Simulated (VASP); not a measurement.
# Al9N in VASP: relaxation of the atoms with PBE

Aim: the relaxation of the atoms of Al9N with PBE.

Program: VASP 6.6.1. These are calculated values, not measurements. Logs are shortened: lines on timing, memory, paths and dates and some standing lists are left out, and cuts for length are marked.

## 1. The cell of the first run

The cell holds a slab with vacuum, 10 atoms: a = 2.854 Å, b = 2.854 Å, c = 34.261 Å, α = 90.00°, β = 90.00°, γ = 120.00°.

## 2. Relaxation of the atoms, PBE

Input file INCAR:

```
SYSTEM = Al9N
PREC     = Accurate       ! precision mode
ENCUT    = 520            ! plane-wave cutoff, eV
EDIFF    = 1E-6           ! SCF threshold, eV
ISMEAR   = 0              ! smearing method
SIGMA    = 0.1            ! smearing width, eV
LREAL    = .False.        ! projectors in reciprocal space
LASPH    = .True.         ! aspherical terms in the spheres
NELM     = 100            ! most SCF steps
ALGO     = Fast           ! electronic algorithm
ISIF     = 2              ! what is computed and relaxed
LWAVE    = .False.        ! write WAVECAR
LCHARG   = .False.        ! write CHGCAR
LDIPOL   = .True.       
IDIPOL   = 3            
DIPOL    = 0.5 0.5 0.423
GGA      = PE             ! functional
IBRION   = 2              ! ionic algorithm
NSW      = 36             ! ionic steps
EDIFFG   = -0.025         ! ionic threshold
KPAR     = 4
```

Input file KPOINTS:

```
Automatic mesh
0
Gamma
  9 9 1
  0 0 0
```

Input file POSCAR:

```
Al9N
1.0
    2.8535431553      0.0000000000      0.0000000000
   -1.4267715776      2.4712408633      0.0000000000
    0.0000000000      0.0000000000     34.2605581613
Al N
9 1
Selective dynamics
Direct
    0.3333333333      0.6666666667      0.1167523302  F F F
    0.0000000000      0.0000000000      0.1852090271  F F F
    0.6666666667      0.3333333333      0.2536657239  F F F
    0.0000000000      0.0000000000      0.3221224208  F F F
    0.3333333333      0.6666666667      0.3899858396  F F F
    0.0000000000      0.0000000000      0.4578168550  F F F
    0.6666666667      0.3333333333      0.5268325041  F F F
    0.0000000000      0.0000000000      0.5950901740  F F F
    0.3333333333      0.6666666667      0.6643370506  F F F
    0.3333333333      0.8333333333      0.7167658465  F F T
```

Potentials or basis: VASP PAW PBE potentials, release 64 (Al, N).

The run is started by

```
cat potpaw_PBE.64/Al/POTCAR potpaw_PBE.64/N/POTCAR > POTCAR
mpirun -np 4 vasp_std > vasp.out
```

OUTCAR:

```text
SYSTEM = Al9N
   PREC = Accurate
   ENCUT = 520
   EDIFF = 1E-6
   ISMEAR = 0
   LREAL = .False.
   LASPH = .True.
   NELM = 100
   ISIF = 2
   GGA = PE
   IBRION = 2
   NSW = 36
   EDIFFG = -0.025

 ion  position               nearest neighbor table
   1  0.333  0.667  0.117-   2 2.87   2 2.87   2 2.87
   2  0.000  0.000  0.185-   3 2.87   3 2.87   3 2.87   1 2.87   1 2.87   1 2.87
   3  0.667  0.333  0.254-   2 2.87   2 2.87   2 2.87   4 2.87   4 2.87   4 2.87
   4  0.000  0.000  0.322-   5 2.85   5 2.85   5 2.85   3 2.87   3 2.87   3 2.87
   5  0.333  0.667  0.390-   6 2.85   6 2.85   6 2.85   4 2.85   4 2.85   4 2.85
   6  0.000  0.000  0.458-   5 2.85   5 2.85   5 2.85   7 2.88   7 2.88   7 2.88
   7  0.667  0.333  0.527-   8 2.86   8 2.86   8 2.86   6 2.88   6 2.88   6 2.88
   8  0.000  0.000  0.595-   7 2.86   7 2.86   7 2.86   9 2.89   9 2.89   9 2.89
   9  0.333  0.667  0.664-  10 1.86   8 2.89   8 2.89   8 2.89
  10  0.333  0.833  0.717-   9 1.86

  LATTYP: Found a hexagonal cell.
 ALAT       =     2.8535431553
 C/A-ratio  =    12.0063220693

  Lattice vectors:

 A1 = (   2.8535431553,   0.0000000000,   0.0000000000)
 A2 = (  -1.4267715776,   2.4712408633,   0.0000000000)
 A3 = (   0.0000000000,   0.0000000000,  34.2605581613)

Analysis of symmetry for initial positions (statically):
=====================================================================
 Subroutine PRICEL returns:
 Original cell was already a primitive cell.

 Routine SETGRP: Setting up the symmetry group for a
 hexagonal supercell.

 Subroutine GETGRP returns: Found  1 space group operations
 (whereof  1 operations were pure point group operations)
 out of a pool of 24 trial point group operations.

The static configuration has the point symmetry C_1 .

Analysis of symmetry for dynamics (positions and initial velocities):
=====================================================================
 Subroutine PRICEL returns:
 Original cell was already a primitive cell.

 Routine SETGRP: Setting up the symmetry group for a
 hexagonal supercell.

 Subroutine GETGRP returns: Found  1 space group operations
 (whereof  1 operations were pure point group operations)
 out of a pool of 24 trial point group operations.

The dynamic configuration has the point symmetry C_1 .

Analysis of constrained symmetry for selective dynamics:
=====================================================================
 Subroutine PRICEL returns:
 Original cell was already a primitive cell.

 Routine SETGRP: Setting up the symmetry group for a
 hexagonal supercell.

 Subroutine GETGRP returns: Found  1 space group operations
 (whereof  1 operations were pure point group operations)
 out of a pool of 24 trial point group operations.

The constrained configuration has the point symmetry C_1 .

 Subroutine INISYM returns: Found  1 space group operations
 (whereof  1 operations are pure point group operations),
 and found     1 'primitive' translations

----------------------------------------------------------------------------------------

                                     Primitive cell

  volume of cell :     241.5983

  direct lattice vectors                    reciprocal lattice vectors
     2.853543155  0.000000000  0.000000000     0.350441520  0.202327506  0.000000000
    -1.426771578  2.471240863  0.000000000     0.000000000  0.404655012  0.000000000
     0.000000000  0.000000000 34.260558161     0.000000000  0.000000000  0.029188083

  length of vectors
     2.853543155  2.853543155 34.260558161     0.404655012  0.404655012  0.029188083

  position of ions in fractional coordinates (direct lattice)
     0.333333333  0.666666667  0.116752330
     0.000000000  0.000000000  0.185209027
     0.666666667  0.333333333  0.253665724
     0.000000000  0.000000000  0.322122421
     0.333333333  0.666666667  0.389985840
     0.000000000  0.000000000  0.457816855
     0.666666667  0.333333333  0.526832504
     0.000000000  0.000000000  0.595090174
     0.333333333  0.666666667  0.664337051
     0.333333333  0.833333333  0.716765847

  ion indices of the primitive-cell ions
   primitive index   ion index
                 1           1
                 2           2
                 3           3
                 4           4
                 5           5
                 6           6
                 7           7
                 8           8
                 9           9
                10          10

----------------------------------------------------------------------------------------

 KPOINTS: Automatic mesh

Automatic generation of k-mesh.
 Grid dimensions read from file:
 generate k-points for:    9    9    1

 Generating k-lattice:

  Cartesian coordinates                     Fractional coordinates (reciprocal lattice)
     0.038937947  0.022480834  0.000000000     0.111111111 -0.000000000  0.000000000
     0.000000000  0.044961668  0.000000000     0.000000000  0.111111111  0.000000000
     0.000000000  0.000000000  0.029188083     0.000000000  0.000000000  1.000000000

  Length of vectors
     0.044961668  0.044961668  0.029188083

  Shift w.r.t. Gamma in fractional coordinates (k-lattice)
     0.000000000  0.000000000  0.000000000

 Subroutine IBZKPT returns following result:
 ===========================================

 Found     41 irreducible k-points:

 Following reciprocal coordinates:
            Coordinates               Weight
  0.000000  0.000000  0.000000      1.000000
  0.111111  0.000000  0.000000      2.000000
  0.000000  0.111111  0.000000      2.000000
 -0.111111  0.111111  0.000000      2.000000
  0.222222  0.000000  0.000000      2.000000
  0.000000  0.222222  0.000000      2.000000
[... 16 lines left out ...]
  0.333333  0.111111  0.000000      2.000000
 -0.111111  0.444444  0.000000      2.000000
 [... further k-points ...]
   k-points           NKPTS =     41   k-points in BZ     NKDIM =     41   number of bands    NBANDS=     22
   number of dos      NEDOS =    301   number of ions     NIONS =     10
   total plane-waves  NPLWV = 147456
   dimension x,y,z NGX =    24 NGY =   24 NGZ =  256
   dimension x,y,z NGXF=    48 NGYF=   48 NGZF=  512
   ions per type =               9   1
   NGX,Y,Z   is equivalent  to a cutoff of  13.98, 13.98, 12.42 a.u.
   NGXF,Y,Z  is equivalent  to a cutoff of  27.96, 27.96, 24.84 a.u.
 SYSTEM =  Al9N
   PREC   = accura    normal or accurate (medium, high low for compatibility)
   ISTART =      0    job   : 0-new  1-cont  2-samecut
   ICHARG =      2    charge: 1-file 2-atom 10-const
   ISPIN  =      1    spin polarized calculation?
   LNONCOLLINEAR =      F non collinear calculations
   LSORBIT =      F    spin-orbit coupling
   LASPH  =      T    aspherical Exc in radial PAW
   ENCUT  =  520.0 eV  38.22 Ry    6.18 a.u.   5.31  5.31 63.70*2*pi/ulx,y,z
   NELM   =    100;   NELMIN=  2; NELMDL= -5     # of ELM steps
   EDIFF  = 0.1E-05   stopping-criterion for ELM
   LREAL  =      F    real-space projection
   EDIFFG = -.3E-01   stopping-criterion for IOM
   NSW    =     36    number of steps for IOM
   IBRION =      2    ionic relax: 0-MD 1-quasi-New 2-CG
   NFREE  =      1    steps in history (QN), initial steepest desc. (CG)
   ISIF   =      2    stress and relaxation
   ISYM   =      2    0-nonsym 1-usesym 2-fastsym
   POTIM  = 0.5000    time-step for ionic-motion
   TEBEG  =    0.0;   TEEND  =   0.0 temperature during run
   PSTRESS=    0.0 pullay stress
   NELECT =      32.0000    total number of electrons
   NUPDOWN=      -1.0000    fix difference up-down
   EMIN   =  10.00;   EMAX   =-10.00  energy-range for DOS
   EFERMI =   0.00;   METHOD = LEGACY
   ISMEAR =     0;   SIGMA  =   0.10  broadening in eV -4-tet -1-fermi 0-gaus
   EFERMI_NEDOS =   21; number of points for ismear=-14 and -15
   IALGO  =     68    algorithm
   IMIX   =      4    mixing-type and parameters
     AMIX     =   0.40;   BMIX     =  1.00
     AMIX_MAG =   1.60;   BMIX_MAG =  1.00
  volume/ion in A,a.u.               =      24.16       163.04
  Fermi-wavevector in a.u.,A,eV,Ry     =   0.834501  1.576978  9.474986  0.696392
  Thomas-Fermi vector in A             =   1.947903
   LORBIT       =      0    0 simple, 1 ext, 2 COOP (PROOUT), +10 PAW based schemes
   GGA     = PE    functional components
   LHFCALC =     F    Hartree Fock is set to
   AEXX    =    0.0000 exact exchange contribution
   IVDW    =     0    specifies the selected vdW correction
   LEPSILON=     F    determine dielectric tensor
   LRPA    =     F    only Hartree local field effects (RPA)
 conjugate gradient relaxation of ions
 non-spin polarized calculation
 RMM-DIIS sequential band-by-band and
 Gauss-broadening in eV      SIGMA  =   0.10
  energy-cutoff  :      520.00
  volume of cell :      241.60
 maximum number of plane-waves:      6547
 NGX is ok and might be reduce to    24
   NGX = 11   NGY = 11   NGZ =127

 dipolmoment           0.000000      0.000000     -0.103466 electrons x Angstroem

--------------------------------------- Ionic step        1  -------------------------------------------

 number of electron      31.9999999 magnetization

 Free energy of the ion-electron system (eV)
  ---------------------------------------------------
  ext. energy  EPLUGINS =         0.00000000
  ---------------------------------------------------
  free energy    TOTEN  =       -37.76347382 eV

  energy without entropy =      -37.73434957  energy(sigma->0) =      -37.74891169

------------------------ aborting loop because EDIFF is reached ----------------------------------------

  FORCE on cell =-STRESS in cart. coord.  units (eV):
  Direction    XX          YY          ZZ          XY          YZ          ZX
  --------------------------------------------------------------------------------------
  -------------------------------------------------------------------------------------
  Total       -1.7010436     -1.7564526     -1.3498173      0.0219880      0.6166944     -0.2923269
  in kB      -11.2805970    -11.6480454     -8.9514138      0.1458151      4.0896546     -1.9385877
  external PRESSURE =     -10.6266854 kB  Pullay stress =       0.0000000 kB
[... 75 lines left out ...]
--------------------------------------- Ionic step        3  -------------------------------------------

 number of electron      32.0000000 magnetization

 dipolmoment           0.000000      0.000000      0.172295 electrons x Angstroem

 Free energy of the ion-electron system (eV)
  ---------------------------------------------------
  ext. energy  EPLUGINS =         0.00000000
  ---------------------------------------------------
  free energy    TOTEN  =       -37.77621695 eV

  energy without entropy =      -37.74611127  energy(sigma->0) =      -37.76116411

 E-fermi :   2.7482     XC(G=0):  -7.1844

 val. band max:        2.7384858371   @ k =   0.0000   0.0000   0.0000
 cond. band min:       2.7538957222   @ k =  -0.4444  -0.2222   0.0000
 fundamental gap:      0.0154098851
 Fermi energy:         2.7482053483

 k-point     1 :       0.0000    0.0000    0.0000
  band No.  band energies     occupation
      1     -11.2160      2.00000
      2      -8.3177      2.00000
      3      -8.0408      2.00000
      4      -7.6681      2.00000
      5      -7.0794      2.00000
      6      -6.3538      2.00000
[... 589 lines left out ...]
     21       4.3064      0.00000
     22       4.5728      0.00000

 [... further k-points ...]

------------------------ aborting loop because EDIFF is reached ----------------------------------------

 vacuum level on the upper side and lower side of the slab       (xc-potential included)         1.962        -2.396

  FORCE on cell =-STRESS in cart. coord.  units (eV):
  Direction    XX          YY          ZZ          XY          YZ          ZX
  --------------------------------------------------------------------------------------
  -------------------------------------------------------------------------------------
  Total       -1.5801373     -1.6261761     -0.2713454     -0.0179651      0.9228134     -0.4670185
  in kB      -10.4787976    -10.7841075     -1.7994472     -0.1191369      6.1197051     -3.0970676
  external PRESSURE =      -7.6874507 kB  Pullay stress =       0.0000000 kB
[... 25 lines left out ...]
  FREE ENERGIE OF THE ION-ELECTRON SYSTEM (eV)
  ---------------------------------------------------
  free  energy   TOTEN  =       -37.7762169463 eV

  energy  without entropy=      -37.7461112729  energy(sigma->0) =      -37.76116411

 reached required accuracy - stopping structural energy minimisation

 vacuum level on the upper side and lower side of the slab        10.997         6.565
```

Run time: 9 min. Hardware: 4 MPI ranks of Oxide Virtual Turin-like, shared host; peak memory 0.49 GiB.

What came out:

* Free energy: -37.7762 eV
* Energy gained by relaxing: 1.3 meV/atom
* Ionic steps: 3

Step by step:
```tsv
step	energy change (eV)	largest force on free atoms (eV/Å)	pressure (GPa)
1	0.0000	0.5930	-1.06
2	-0.0114	0.1977	-0.87
3	-0.0127	0.0016	-0.77
```

Final structure:
```
CELL_PARAMETERS angstrom
2.85354 0.00000 0.00000
-1.42677 2.47124 0.00000
0.00000 0.00000 34.26056
ATOMIC_POSITIONS crystal
Al 0.33333 0.66667 0.11675
Al 0.00000 0.00000 0.18521
Al 0.66667 0.33333 0.25367
Al 0.00000 0.00000 0.32212
Al 0.33333 0.66667 0.38999
Al 0.00000 0.00000 0.45782
Al 0.66667 0.33333 0.52683
Al 0.00000 0.00000 0.59509
Al 0.33333 0.66667 0.66434
N 0.33333 0.83333 0.71555
```

Caveat: the highest band isn't always empty, so the run may have too few bands.

Checking the settings:

There is a warning in the output of the VASP run above:

```
Your highest band is occupied at some k-points! Unless you are
performing a calculation for an insulator or semiconductor, without
unoccupied bands, you have included TOO FEW BANDS!! Please increase
the parameter NBANDS in file INCAR to ensure that the highest band
is unoccupied at all k-points. It is always recommended to include
a few unoccupied bands to accelerate the convergence of
molecular-dynamics runs (even for insulators or semiconductors),
since the presence of unoccupied bands improves wavefunction
prediction and helps to suppress 'band-crossings'.
```

With 22 bands the highest one wasn't always empty. A run without an empty band can't tell whether further states should be occupied, and if they should, its results are off.

The run was repeated with this line in the INCAR, all else as before:

```
NBANDS = 31
```

The warning no longer appears.

|  | first run | second run |
| --- | --- | --- |
| energy per atom, σ → 0 (eV) | -3.7761 | -3.7761 |
| pressure (GPa) | -0.77 | -0.77 |

Here the values hardly move, which could only be known by checking.

Both runs used VASP 6.6.1, the later one in a build with local bug fixes. The second took 12 min on one core of an Intel Xeon 6975P-C, on a shared host.
